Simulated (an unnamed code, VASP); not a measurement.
## ZnSe (Stilleite): VASP beside the unnamed code

Aim: how closely do two programs agree when they are given the same cell, functional and k mesh? The cell is taken from a series of runs on this material, whose earlier steps may have relaxed, scaled, displaced or heated it; both programs get it as it stands.

Main program and level: unnamed code; plane waves, with VASP 6.6.1 beside it; G0W0 gap at PBE0 form with 5 % exact exchange.

## Step 1: The starting structure

It takes space group F-43m (No. 216, cubic). Conventional cell: a = 5.668 Å, b = 5.668 Å, c = 5.668 Å, α = 90.00°, β = 90.00°, γ = 90.00°. Nearest to Zn lie 4 Se at 2.45 Å. Nearest to Se lie 4 Zn at 2.45 Å. Farther neighbours and most contacts between anions are not listed.

Structure file:

```
Zn Se
1.0
     0.00000    2.83380    2.83380
     2.83380    0.00000    2.83380
     2.83380    2.83380    0.00000
Zn Se
1 1
Direct
  0.00000 0.00000 0.00000
  0.25000 0.25000 0.25000
```

## Step 2: VASP: G0W0 gap, PBE0 form with 5 % exact exchange

Quasiparticle shifts depend on high empty states and on the cores, so they are the hardest test of two PAW sets.

Lines of VASP's logs that name or quote its potential files are left out.

The run reads the wave functions of an earlier VASP run, which isn't shown here.

Contents of INCAR:

```
SYSTEM = ZnSe
PREC = Accurate
ENCUT = 430
ISMEAR = 0
SIGMA = 0.01
LREAL = .FALSE.
LHFCALC = .TRUE.
AEXX = 0.25
GGA = PE
LASPH = .TRUE.
NBANDS = 208
PRECFOCK = Fast
ALGO = EVGW0
NELMGW = 1
ENCUTGW = 150
NOMEGA = 64
NBANDSGW = 24
LWAVE = .FALSE.
LCHARG = .FALSE.
```

Contents of POSCAR:

```
ZnSe
1.0
    0.0000000000      2.8338000000      2.8338000000
    2.8338000000      0.0000000000      2.8338000000
    2.8338000000      2.8338000000      0.0000000000
Zn Se
1 1
Direct
    0.0000000000      0.0000000000      0.0000000000
    0.2500000000      0.2500000000      0.2500000000
```

Contents of KPOINTS:

```
Automatic mesh
0
Gamma
6 6 6
0 0 0
```

PAW data sets: Zn_sv_GW and Se_GW (PBE family, release 64).

Command:

```
$ mpirun -np 8 vasp_std
```

Numbers of over 12 decimals in the logs are rounded to 6 here.

The program printed:

```text
[banner, memory and clock lines left out]
running    8 mpi-ranks, on    1 nodes
 distrk:  each k-point on    8 cores,    1 groups
 distr:  one band on    1 cores,    8 groups

 POSCAR found type information on POSCAR ZnSe
 POSCAR found :  2 types and       2 ions
|                                                                             |
|           W    W    AA    RRRRR   N    N  II  N    N   GGGG   !!!           |
|           W    W   A  A   R    R  NN   N  II  NN   N  G    G  !!!           |
|           W    W  A    A  R    R  N N  N  II  N N  N  G       !!!           |
|           W WW W  AAAAAA  RRRRR   N  N N  II  N  N N  G  GGG   !            |
|           WW  WW  A    A  R   R   N   NN  II  N   NN  G    G                |
|           W    W  A    A  R    R  N    N  II  N    N   GGGG   !!!           |
|                                                                             |
|     For optimal performance we recommend to set                             |
|       NCORE = 2 up to number-of-cores-per-socket                            |
|     NCORE specifies how many cores store one orbital (NPAR=cpu/NCORE).      |
|     This setting can greatly improve the performance of VASP for DFT.       |
|     The default, NCORE=1 might be grossly inefficient on modern             |
|     multi-core architectures or massively parallel machines. Do your [...]  |
|     Unfortunately you need to use the default for GW and RPA                |
|     calculations (for HF NCORE is supported but not extensively tested      |
|     yet).                                                                   |
|                                                                             |

|                                                                             |
|           W    W    AA    RRRRR   N    N  II  N    N   GGGG   !!!           |
|           W    W   A  A   R    R  NN   N  II  NN   N  G    G  !!!           |
|           W    W  A    A  R    R  N N  N  II  N N  N  G       !!!           |
|           W WW W  AAAAAA  RRRRR   N  N N  II  N  N N  G  GGG   !            |
|           WW  WW  A    A  R   R   N   NN  II  N   NN  G    G                |
|           W    W  A    A  R    R  N    N  II  N    N   GGGG   !!!           |
|                                                                             |
|     The default for ENCUTGWSOFT is different in this version of VASP.       |
|     please manually set ENCUTGWSOFT =150 in the INCAR file.                 |
|                                                                             |

 LDA part: xc-table for (Slater+PW92), standard interpolation
 found WAVECAR, reading the header
 POSCAR, INCAR and KPOINTS ok, starting setup
 FFT: planning ... GRIDC
 FFT: planning ... GRID_SOFT
 FFT: planning ... GRID
 reading WAVECAR
 the WAVECAR file was read successfully
 initial charge from wavefunction

 The Fermi energy was updated, please check that it is located mid-gap
 values below the HOMO (VB) or above the LUMO (CB) will cause erroneous energies
 E-fermi :   3.0840

 calculate exact exchange contribution
 the WAVEDER file was read successfully
|                                                                             |
|           W    W    AA    RRRRR   N    N  II  N    N   GGGG   !!!           |
|           W    W   A  A   R    R  NN   N  II  NN   N  G    G  !!!           |
|           W    W  A    A  R    R  N N  N  II  N N  N  G       !!!           |
|           W WW W  AAAAAA  RRRRR   N  N N  II  N  N N  G  GGG   !            |
|           WW  WW  A    A  R   R   N   NN  II  N   NN  G    G                |
|           W    W  A    A  R    R  N    N  II  N    N   GGGG   !!!           |
|                                                                             |
|     Automatic setting of frequency mesh for GW failed. Frequency mesh       |
|     properly not suitable for determining QP energies. Consider             |
|     increasing number of kpoints.                                           |
|                                                                             |

energies w=
    0.000    0.000    1.419    0.000    2.835    0.000    4.244    0.000
    5.645    0.000    7.035    0.000    8.411    0.000    9.772    0.000
   11.117    0.000   12.444    0.000   13.754    0.000   15.046    0.000
   16.321    0.000   17.578    0.000   18.820    0.000   20.048    0.000
   21.262    0.000   22.465    0.000   23.658    0.000   24.844    0.000
   26.024    0.000   27.201    0.000   28.377    0.000   29.555    0.000
   30.737    0.000   31.926    0.000   33.125    0.000   34.337    0.000
   35.566    0.000   36.816    0.000   38.089    0.000   39.391    0.000
   40.725    0.000   42.097    0.000   43.513    0.000   44.979    0.000
   46.501    0.000   48.087    0.000   49.747    0.000   51.489    0.000
   53.325    0.000   55.269    0.000   57.336    0.000   59.543    0.000
   61.911    0.000   64.464    0.000   67.231    0.000   70.249    0.000
   73.558    0.000   77.210    0.000   81.271    0.000   85.821    0.000
   90.959    0.000   96.818    0.000  103.566    0.000  111.430    0.000
  120.719    0.000  131.860    0.000  145.470    0.000  162.467    0.000
  184.281    0.000  213.271    0.000  253.621    0.000  313.532    0.000
 responsefunction array rank=     200
 LDA part: xc-table for (Slater+PW92), standard interpolation

 allocating   8 responsefunctions rank=   200
 shmem allocating  64 responsefunctions rank=   200
 response function shared by NCSHMEM nodes    1
 Doing            8  frequencies on each core in blocks of           64
NQ=   1    0.0000    0.0000    0.0000,
|.........|.........|.........|.........|.........|.........|.........|.........
 performed       1254000 updates of chi_q(r,r)
 total number of BLAS operations        328.88 Gflops
NQ=   2    0.1667    0.0000    0.0000,
|.........|.........|.........|.........|.........|.........|.........|.........
 performed       3187000 updates of chi_q(r,r)
 total number of BLAS operations        786.56 Gflops
NQ=   3    0.3333    0.0000    0.0000,
|.........|.........|.........|.........|.........|.........|.........|.........
 performed       5120000 updates of chi_q(r,r)
 total number of BLAS operations       1321.76 Gflops
NQ=   4    0.5000    0.0000    0.0000,
|.........|.........|.........|.........|.........|.........|.........|.........
 performed       6814000 updates of chi_q(r,r)
 total number of BLAS operations       1760.89 Gflops
NQ=   5    0.1667    0.1667    0.0000,
|.........|.........|.........|.........|.........|.........|.........|.........
 performed       8747000 updates of chi_q(r,r)
 total number of BLAS operations       2267.71 Gflops
NQ=   6    0.3333    0.1667    0.0000,
|.........|.........|.........|.........|.........|.........|.........|.........
 performed      11539000 updates of chi_q(r,r)
 total number of BLAS operations       3074.15 Gflops
NQ=   7    0.5000    0.1667    0.0000,
|.........|.........|.........|.........|.........|.........|.........|.........
 performed      14331000 updates of chi_q(r,r)
 total number of BLAS operations       3880.60 Gflops
NQ=   8   -0.3333    0.1667    0.0000,
|.........|.........|.........|.........|.........|.........|.........|.........
 performed      17123000 updates of chi_q(r,r)
 total number of BLAS operations       4687.04 Gflops
NQ=   9   -0.1667    0.1667    0.0000,
|.........|.........|.........|.........|.........|.........|.........|.........
 performed      19595000 updates of chi_q(r,r)
 total number of BLAS operations       5356.83 Gflops
NQ=  10    0.3333    0.3333    0.0000,
|.........|.........|.........|.........|.........|.........|.........|.........
 performed      21528000 updates of chi_q(r,r)
 total number of BLAS operations       5939.06 Gflops
NQ=  11    0.5000    0.3333    0.0000,
|.........|.........|.........|.........|.........|.........|.........|.........
 performed      24320000 updates of chi_q(r,r)
 total number of BLAS operations       6762.58 Gflops
NQ=  12   -0.3333    0.3333    0.0000,
|.........|.........|.........|.........|.........|.........|.........|.........
 performed      26792000 updates of chi_q(r,r)
 total number of BLAS operations       7447.00 Gflops
NQ=  13    0.5000    0.5000    0.0000,
|.........|.........|.........|.........|.........|.........|.........|.........
 performed      28346000 updates of chi_q(r,r)
 total number of BLAS operations       7895.91 Gflops
NQ=  14    0.5000    0.3333    0.1667,
|.........|.........|.........|.........|.........|.........|.........|.........
 performed      31437000 updates of chi_q(r,r)
 total number of BLAS operations       8779.48 Gflops
NQ=  15   -0.3333    0.3333    0.1667,
|.........|.........|.........|.........|.........|.........|.........|.........
 performed      34369000 updates of chi_q(r,r)
 total number of BLAS operations       9662.32 Gflops
NQ=  16   -0.3333    0.5000    0.1667,
|.........|.........|.........|.........|.........|.........|.........|.........
 performed      36851000 updates of chi_q(r,r)
 total number of BLAS operations      10425.38 Gflops
 resolving degeneracies of screened two electron integrals

 calculate QP shifts <psi_nk| G(iteration)W_0 |psi_nk>: iteration 1
 entering main loop
```

OUTCAR, selected parts (step 2):

```text
ion  position               nearest neighbor table
   1  0.000  0.000  0.000-   2 2.45   2 2.45   2 2.45   2 2.45
   2  0.250  0.250  0.250-   1 2.45   1 2.45   1 2.45   1 2.45

  LATTYP: Found a face centered cubic cell.
 ALAT       =     5.6676000000

 Subroutine GETGRP returns: Found 24 space group operations
 (whereof 24 operations were pure point group operations)

The static configuration has the point symmetry T_d .

 Found     16 irreducible k-points:

   k-points           NKPTS =     16   k-points in BZ     NKDIM =    216   number of bands    NBANDS=    208

   dimension x,y,z NGX =    28 NGY =   28 NGZ =   28
   dimension x,y,z NGXF=    56 NGYF=   56 NGZF=   56

   ENCUT  =  430.0 eV  31.60 Ry    5.62 a.u.   6.78  6.78  6.78*2*pi/ulx,y,z

   NELECT =      26.0000    total number of electrons

  energy-cutoff  :      430.00
  volume of cell :       45.51
      direct lattice vectors                 reciprocal lattice vectors
     0.000000000  2.833800000  2.833800000    -0.176441527  0.176441527  0.176441527
     2.833800000  0.000000000  2.833800000     0.176441527 -0.176441527  0.176441527
     2.833800000  2.833800000  0.000000000     0.176441527  0.176441527 -0.176441527

 k-points in reciprocal lattice and weights: Automatic mesh
   0.00000000  0.00000000  0.00000000       0.005
   0.16666667  0.00000000  0.00000000       0.037
   0.33333333  0.00000000  0.00000000       0.037
   0.50000000  0.00000000  0.00000000       0.019
   0.16666667  0.16666667  0.00000000       0.028
   0.33333333  0.16666667  0.00000000       0.111
   0.50000000  0.16666667  0.00000000       0.111
  -0.33333333  0.16666667  0.00000000       0.111
  -0.16666667  0.16666667  0.00000000       0.056
[...]
-0.33333333  0.33333333  0.16666667       0.111
  -0.33333333  0.50000000  0.16666667       0.056

 E-fermi :   3.0840

 QP shifts <psi_nk| G(iteration)W_0 |psi_nk>: iteration 1
 for sc-GW calculations column KS-energies equals QP-energies in previous step
 and V_xc(KS)=  KS-energies - (<T + V_ion + V_H > + <T+V_H+V_ion>^1  + <V_x>^1)
 k-point   1 :       0.0000    0.0000    0.0000
  band No.  KS-energies  QP-energies   sigma(KS)   V_xc(KS)     V^pw_x(r,r')   Z            occupation Imag(sigma)
    ...
     10      -6.4036      -6.4639     -34.8043     -34.7242     -42.9094       0.7523       2.0000       0.7747
     11       1.5671       1.3447     -15.6769     -15.4055     -17.2034       0.8193       2.0000       0.2989
     12       1.5671       1.3447     -15.6769     -15.4055     -17.2034       0.8193       2.0000       0.2989
     13       1.5671       1.3447     -15.6769     -15.4055     -17.2034       0.8193       2.0000       0.2989
     14       4.6009       4.6759      -9.9679     -10.0573      -6.5387       0.8389       0.0000      -0.2986
     15       9.2314       9.2300      -9.4656      -9.4639      -5.5783       0.8331       0.0000      -0.4093
     16       9.2314       9.2300      -9.4656      -9.4639      -5.5783       0.8331       0.0000      -0.4093
     17       9.2314       9.2300      -9.4656      -9.4639      -5.5783       0.8331       0.0000      -0.4093
    ...

 k-point   2 :       0.1667    0.0000    0.0000
  band No.  KS-energies  QP-energies   sigma(KS)   V_xc(KS)     V^pw_x(r,r')   Z            occupation Imag(sigma)
    ...
     10      -6.4054      -6.4654     -34.7948     -34.7149     -42.9004       0.7513       2.0000       0.7753
     11      -0.4141      -0.6385     -14.9655     -14.6905     -16.7297       0.8160       2.0000       0.3695
     12       1.2994       1.0656     -15.4277     -15.1423     -16.9751       0.8190       2.0000       0.3082
     13       1.2994       1.0656     -15.4277     -15.1423     -16.9751       0.8190       2.0000       0.3082
     14       5.8757       5.9361     -10.2403     -10.3127      -6.7289       0.8343       0.0000      -0.3227
     15       9.2750       9.2559      -9.5769      -9.5541      -5.6898       0.8322       0.0000      -0.4232
     16       9.6630       9.6651      -9.5733      -9.5758      -5.6088       0.8316       0.0000      -0.4295
     17       9.6630       9.6651      -9.5733      -9.5758      -5.6088       0.8316       0.0000      -0.4295
    ...

 k-point   3 :       0.3333    0.0000    0.0000
  band No.  KS-energies  QP-energies   sigma(KS)   V_xc(KS)     V^pw_x(r,r')   Z            occupation Imag(sigma)
    ...
     10      -6.3997      -6.4572     -34.8272     -34.7507     -42.9436       0.7524       2.0000       0.7770
     11      -2.8634      -3.1331     -14.5200     -14.1854     -16.9843       0.8057       2.0000       0.5444
     12       0.8408       0.5871     -15.0350     -14.7246     -16.6321       0.8174       2.0000       0.3270
     13       0.8408       0.5871     -15.0350     -14.7246     -16.6321       0.8174       2.0000       0.3270
     14       6.0389       6.0972      -9.9419     -10.0115      -6.3601       0.8363       0.0000      -0.3314
     15       9.9118       9.9034      -9.4370      -9.4269      -5.5079       0.8315       0.0000      -0.4373
     16       9.9118       9.9034      -9.4370      -9.4269      -5.5079       0.8315       0.0000      -0.4373
     17      11.0606      10.9913      -9.2606      -9.1768      -4.9987       0.8260       0.0000      -0.5427
    ...

 k-point   4 :       0.5000    0.0000    0.0000
  band No.  KS-energies  QP-energies   sigma(KS)   V_xc(KS)     V^pw_x(r,r')   Z            occupation Imag(sigma)
    ...
     10      -6.2190      -6.2564     -34.3956     -34.3460     -42.4145       0.7546       2.0000       0.7911
     11      -4.0434      -4.3609     -12.7419     -12.3466     -15.1918       0.8031       2.0000       0.6437
     12       0.6399       0.3777     -14.8616     -14.5403     -16.4800       0.8159       2.0000       0.3355
     13       0.6399       0.3777     -14.8616     -14.5403     -16.4800       0.8159       2.0000       0.3355
     14       5.8878       5.9461      -9.9852     -10.0549      -6.4468       0.8368       0.0000      -0.3257
     15       9.7817       9.7657      -9.3239      -9.3048      -5.4719       0.8329       0.0000      -0.4282
     16       9.7817       9.7657      -9.3239      -9.3048      -5.4719       0.8329       0.0000      -0.4282
     17      11.9929      11.7933      -7.9594      -7.7185      -3.6460       0.8283       0.0000      -0.5946
    ...

[... 4 further parts left out ...]
```

## Correction: the share of exact exchange, and the frequency grid

The two programs did not start from the same functional. The comparison was meant to have 5 % exact exchange, as the headings say and as the unnamed code was given, but the INCAR of VASP's run of step 2 has AEXX = 0.25. That is a valid input, so VASP had no reason to object, and the first comparison says nothing about the programs. The ground state, the empty bands and the GW step all have to be run again with the right share.

The frequency grid needs mending too. The log has this warning:

```text
 -----------------------------------------------------------------------------
|                                                                             |
|           W    W    AA    RRRRR   N    N  II  N    N   GGGG   !!!           |
|           W    W   A  A   R    R  NN   N  II  NN   N  G    G  !!!           |
|           W    W  A    A  R    R  N N  N  II  N N  N  G       !!!           |
|           W WW W  AAAAAA  RRRRR   N  N N  II  N  N N  G  GGG   !            |
|           WW  WW  A    A  R   R   N   NN  II  N   NN  G    G                |
|           W    W  A    A  R    R  N    N  II  N    N   GGGG   !!!           |
|                                                                             |
|     Automatic setting of frequency mesh for GW failed. Frequency mesh       |
|     properly not suitable for determining QP energies. Consider             |
|     increasing number of kpoints.                                           |
|                                                                             |
 -----------------------------------------------------------------------------
```

With NOMEGA = 64 and the range left to VASP, the grid reaches 314 eV, and near 10 eV its points lie 1.35 eV apart. Its first step, 1.42 eV, is too large beside a starting gap of 3.03 eV. The warning suggests more k points, but the grid itself can be refined on the same mesh. Unless CSHIFT is set, fewer frequencies also mean a wider broadening of the response, and a wide broadening shifts the quasiparticle levels.

The rerun takes more frequencies, sets the end of the grid's dense part (OMEGAMAX), and fixes CSHIFT so that grid and broadening can be tested one at a time. After a fresh ground state and empty bands, the GW step runs with these changes:

```diff
-AEXX = 0.25
+AEXX = 0.05
-NOMEGA = 64
+NOMEGA = 384
+MAXMEM = 1400
+OMEGAMAX = 30
+CSHIFT = 0.2
```

MAXMEM only caps each rank's memory. Started by `mpirun -np 26 vasp_std`, it gives these band edges in OUTCAR:

```text
 k-point   1 :       0.0000    0.0000    0.0000
  band No.  KS-energies  QP-energies   sigma(KS)   V_xc(KS)     V^pw_x(r,r')   Z            occupation Imag(sigma)
    ...
     13       2.3823       1.7093     -15.8858     -15.0155     -17.6840       0.7733       2.0000       0.0294
     14       3.9919       4.2145     -10.6064     -10.8847      -6.9641       0.7998       0.0000      -0.0357
```

All runs of the test:

| run | NOMEGA | OMEGAMAX (eV) | CSHIFT (eV) | spacing near 10 eV (eV) | grid warning | gap (eV) |
| --- | --- | --- | --- | --- | --- | --- |
| first run | 64 | default | default | 1.35 | yes | 3.331 |
| with AEXX mended | 64 | default | default | 1.29 | yes | 2.809 |
| test | 192 | 30 | 0.4 | 0.30 | no | 2.521 |
| test | 192 | 30 | 0.2 | 0.30 | no | 2.505 |
| rerun | 384 | 30 | 0.2 | 0.15 | no | 2.505 |

Doubling the grid from 192 to 384 points moves the gap by under 1 meV, and the warning is gone. Halving the broadening from 0.4 to 0.2 eV moves it by 16 meV. So the frequency integration is now good to about 0.02 eV. The first run was on 8 MPI ranks of AMD EPYC 7R43 (Zen 3), shared host. The new runs used another build of VASP 6.6.1, on 26 MPI ranks of AMD EPYC (Zen 4) in a virtual machine, shared host.

The quasiparticle gap on this mesh is 2.51 eV, not 3.33 eV: the first set-up put it 0.83 eV (33 %) too high. The reruns keep the bands, response cutoff and k mesh of the first, so they say nothing about convergence in those.

[end of part 1 of 2]

[Lines on the potential files, build, host, timing and source positions are cut from VASP's logs without a mark.]

[Logs are printed without paths, hosts, clocks, repeated set-up lines and the standing remarks that a program may print on its own settings, such as how far it seeks lower states.]

[Hosts, paths, dates, database ids (printed as entryN), source tags and the programs' standing remarks are cut or masked in the printed files.]
